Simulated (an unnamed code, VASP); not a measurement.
# Cross-check of SnSe2 between VASP and the unnamed code

Wanted: the spread between two codes on one cell, functional and k mesh. The cell is taken from a series of runs on this material, whose earlier steps may have relaxed, scaled, displaced or heated it; both programs get it as it stands.

Method: plane waves, with VASP 6.6.1 beside it; PBE, in the unnamed code.

## 1. Starting point

The cell holds 3 atoms: 1 Sn and 2 Se. Its edges and angles: a = 3.868 Å, b = 4.014 Å, c = 29.927 Å, α = 90.0°, β = 90.0°, γ = 118.8°. Vacuum lies along c.

## 2. The unnamed code: zone-centre phonons, PBE

The unnamed code runs on its PAW soft_1 files.

Second derivatives magnify differences that forces hide, and they need a tight electronic threshold.

input.yaml reads:

```yaml
crystal:
  lattice:
    - [3.8683279779, 0.0, 0.0]
    - [-1.9341639889, 3.517573814, 0.0]
    - [0.0, 0.0, 29.9272]
  atoms:
    - { symbol: Sn, position: [0.0, 0.0, 0.3341441899] }
    - { symbol: Se, position: [0.334071182, 0.6681423639, 0.386404183] }
    - { symbol: Se, position: [0.665928818, 0.3318576361, 0.2818841968] }
  periodic: [true, true, false]
kpoints:
  mp_grid: { grid: [9, 9, 1] }
hamiltonian:
  xc: pbe
  pseudopotentials: { kind: paw, paw: { folder: soft_1 } }
scf:
  occupations: { method: fixed }
output:
  eigenvalues: true
phonons:
  method: dfpt
```

Command:

```console
dft run input.yaml --threads 4 --pin off --max-ram 16384MiB --backend cpu --events-out ev --progress --plain --runs-dir out
```

Numbers of over 12 decimals in the logs are rounded to 6 here.

Log:

```text
Warning: crystal.symmetry: narrowed to the stabiliser of the run's FFT grids — unitary ops 4 → 2. A phonons.method: dfpt run fills in the rows of the dynamical matrix that it does not solve by its symmetry operations, which is exact only for operations that map its FFT grids onto themselves: filled in by any other, the frequencies could depend on the order in which like atoms are typed, or, by more than the grids' own error, on where the crystal sits among the grids' points. Excluded: 2 operations. The run can therefore solve more perturbations, solve them on more k-points, or both, and cost more. [rest of the remark cut]
Engine: dft, aarch64-unknown-linux-gnu
Pseudopotentials: kind: paw
Pseudopotential: Sn, paw, valence charge 14, recommended cutoff 420 eV (normal), soft_1/Sn.paw
Pseudopotential: Se, paw, valence charge 16, recommended cutoff 420 eV (normal), soft_1/Se.paw
Functional definition: PBE
  parameter kappa = 0.804
  parameter beta = 0.066725
  exchange = pbe_x(kappa = kappa, mu = beta*pi^2/3)
  correlation = pbe_c(beta = beta)
Crystal: 3 atoms, lattice volume = 407.223 Å³
Basis set: ecut = 420 eV, 8033 PW (Γ), exchange–correlation on 54×54×432 points (8 copies of the dense FFT grid, shifted against one another)
Bands: 28, of which v1, the nominal top of the filled ones, is band 23 counted from 1 (22 counted from 0)
Symmetry: 4 space group operations
k-points: 25 of 81 (irreducible under 2 space group operations, time reversal used)
Non-local potential: Sn, projectors of the file, l = 0: 2, l = 1: 2, l = 2: 2, l = 3: 1
Non-local potential: Se, projectors of the file, l = 0: 2, l = 1: 2, l = 2: 3, l = 3: 1
PAW form: soft (Blöchl's): semilocal exchange-correlation on the pseudo side does not see the compensation charge
PAW one-centre angular grid: Sn, 590 points (default); XC on 64 Gauss nodes
PAW one-centre angular grid: Se, 590 points (default); XC on 64 Gauss nodes
Initial density: superposition of atomic densities (neutral atoms: chi_scale 0, normalization atom)
Initial wavefunctions: pseudopotential atomic-orbital guess
Functional: x = pbe(κ = 0.804, μ = 0.219515), c = pbe(β = 0.066725)
iter 1 solved again at ethr=2.44e-3 eV; its pass at ethr=3.10e-3 eV (dr2=1.12e0 eV) is discarded
SCF iter   1: F=—  HF=-16963.733374 eV  |F-HF|=—  |Δ(HF+E_count)|=         —  Δρ=1.31e-2  dr2=1.13e0  ethr=2.44e-3  ⟨swp⟩=1.3  Hψ=3776  notcnv=0  defer=66
preconditioner: auto → Resta (q_TF=auto, 1.897 Å⁻¹)  ε∞=1.6  [insulator: Δε(μ)=1.048 eV  Ē_g=9.818 eV  n_scr=44 (ndim 8)  ℏωp=7.4 eV  f_vac=0.769  ε∞_Penn≈1.6  vacuum switching on, ρ_ref=7.0e-3 e/Å³]
SCF iter   2: F=—  HF=-16963.446619 eV  |F-HF|=—  |Δ(HF+E_count)|=   2.87e-1  Δρ=5.71e-3  dr2=1.41e-1  ethr=2.44e-3  ⟨swp⟩=4.2  Hψ=1209  notcnv=0  defer=73
SCF iter   3: F=—  HF=-16963.429476 eV  |F-HF|=—  |Δ(HF+E_count)|=   1.71e-2  Δρ=2.88e-3  dr2=2.90e-2  ethr=3.07e-4  ⟨swp⟩=4.0  Hψ=1501  notcnv=0  defer=74
SCF iter   4: F=—  HF=-16963.428774 eV  |F-HF|=—  |Δ(HF+E_count)|=   7.02e-4  Δρ=6.81e-4  dr2=1.64e-3  ethr=6.30e-5  ⟨swp⟩=3.2  Hψ=988  notcnv=0  defer=75
SCF iter   5: F=—  HF=-16963.429012 eV  |F-HF|=—  |Δ(HF+E_count)|=   2.38e-4  Δρ=1.22e-4  dr2=6.78e-5  ethr=3.57e-6  ⟨swp⟩=3.1  Hψ=1143  notcnv=0  defer=75
SCF iter   6: F=—  HF=-16963.429039 eV  |F-HF|=—  |Δ(HF+E_count)|=   2.73e-5  Δρ=3.73e-5  dr2=4.71e-6  ethr=1.47e-7  ⟨swp⟩=3.5  Hψ=1331  notcnv=0  defer=75
SCF iter   7: F=—  HF=-16963.429043 eV  |F-HF|=—  |Δ(HF+E_count)|=   3.38e-6  Δρ=1.01e-5  dr2=2.57e-7  ethr=1.02e-8  ⟨swp⟩=3.4  Hψ=1312  notcnv=0  defer=75
SCF iter   8: F=—  HF=-16963.429083 eV  |F-HF|=—  |Δ(HF+E_count)|=   4.06e-5  Δρ=1.37e-6  dr2=4.89e-9  ethr=5.58e-10  ⟨swp⟩=3.2  Hψ=1551  notcnv=0  defer=75
SCF iter   9: F=—  HF=-16963.429083 eV  |F-HF|=—  |Δ(HF+E_count)|=   1.34e-8  Δρ=2.52e-7  dr2=5.09e-10  ethr=1.06e-11  ⟨swp⟩=3.0  Hψ=1406  notcnv=0  defer=75
SCF iter  10: F=-16963.429083 eV  HF=-16963.429083 eV  |F-HF|=1.42e-10  |Δ(HF+E_count)|=   1.13e-9  Δρ=5.78e-8  dr2=1.89e-11  ethr=1.00e-12  ⟨swp⟩=27.9  Hψ=6997  notcnv=0
SCF 1 converged in 10 iterations: F = -16963.429083 eV  dr2 = 1.89e-11
  greatest PAW one-centre occupation: 1.000 electrons in one spin orbital (limit 2), on the Se atom at site 2 (counted from 0), in its partial waves of l = 2
DFPT response loops at Γ: preconditioner auto → none (the input reference at scf.mixing.eps_inf says where Resta's filter doesn't serve); β = 0.50; Broyden in place of MSR1
SCF converged after 10 iterations
Free energy (F): -16963.429083 eV
Harris-Foulkes:  -16963.429083 eV  (|F-HF|=1.42e-10)
Internal energy: -16963.429083 eV  (E = F + TS)
E sigma→0 (E₀):  -16963.429083 eV
Fermi energy:    -6.143589 eV
--- Per-component energies (eV) ---
  E_band       = -1501.734443
  E_kinetic    = 387.044027
  E_local      = -89307.789294  (includes V_loc(G=0)·N_el)
  E_nonlocal   = -563.656120
  E_hartree    = 44472.170483
  E_xc         = -294.009196
  E_vxc        = -258.349848  (∫ρ·V_xc dr)
  E_paw        = -8631.806623  (= ΣΔE_a)
  E_vpaw       = -703.323996  (= ΣTr[D̂ρ^β])
  E_aug_tail   = -0.000454  (compensation charges beyond the density's cutoff)
  E_ewald      = 36974.618093
  E_smearing   = -0.000000  (= −TS)
  E_closure    = -0.000000  (closes the sum)
  Σ components = -16963.429083   (vs F -16963.429083, Δ=0.00e0)
--- Band table (eV; the first three rows and the last of 25) ---
  k-point 0: bands = [... 19 lower, -6.6857, -6.6593, -6.4882, -6.2494, -4.8985, -3.4205, -1.9099 (-1.9099°), -1.5346, ... 1 higher]
  k-point 1: bands = [... 19 lower, -6.9926, -6.9591, -6.7574, -6.1524, -4.3905, -2.6528, -2.1013, -1.3032, ... 1 higher]
  k-point 2: bands = [... 19 lower, -7.7373, -7.4393, -6.7184, -6.1436, -4.2839, -2.1754, -1.1911 (-1.1911°), -0.8030, ... 1 higher]
  k-point 24: bands = [... 19 lower, -9.1144, -7.9497, -7.1122, -6.4773, -4.4429, -1.5876, -0.7219, -0.5555, ... 1 higher]
  ° read free of the cell's end (the report's vacuum.weakly_bound_levels)
--- Phonons (Γ-DFPT): 9 representative perturbations + reference, on 25 of 81 k-points (Σ response iterations 31) ---
  ASR residual: 5.431e-5 → 0.000e0 eV/Å²; symmetrization residual: 3.395e-5 eV/Å²
  The last average, over the group as it would stand without the narrowing to the FFT grids, took up to 6.470e-6 eV/Å² of the zone centre's force constants
  ASR residual per site (eV/Å²): 5.30e-5 5.43e-5 4.60e-5
  Γ frequencies (cm⁻¹): 0.00 0.00 0.00 101.13 104.61 115.52 140.29 167.81 237.01
  non-analytic LO–TO correction: not included (Born effective charges unavailable; polar crystals: no LO–TO splitting at Γ)
```

Elapsed: 63 s, on 4 threads of Arm Neoverse V2, shared host; peak memory 1.4 GiB.

Reading the cycles: dr2 is the Hartree energy of the density residual (eV), the measure of convergence; HF is the Harris–Foulkes estimate of the energy, which meets the free energy F at convergence.

[end of part 1 of 2]

[Lines on the potential files, build, host, timing and source positions are cut from VASP's logs without a mark.]

[Logs are printed without paths, hosts, clocks, repeated set-up lines and the standing remarks that a program may print on its own settings, such as how far it seeks lower states.]

[Hosts, paths, dates, database ids (printed as entryN), source tags and the programs' standing remarks are cut or masked in the printed files.]

[VASP runs that did not converge can be left out without a line of their own.]
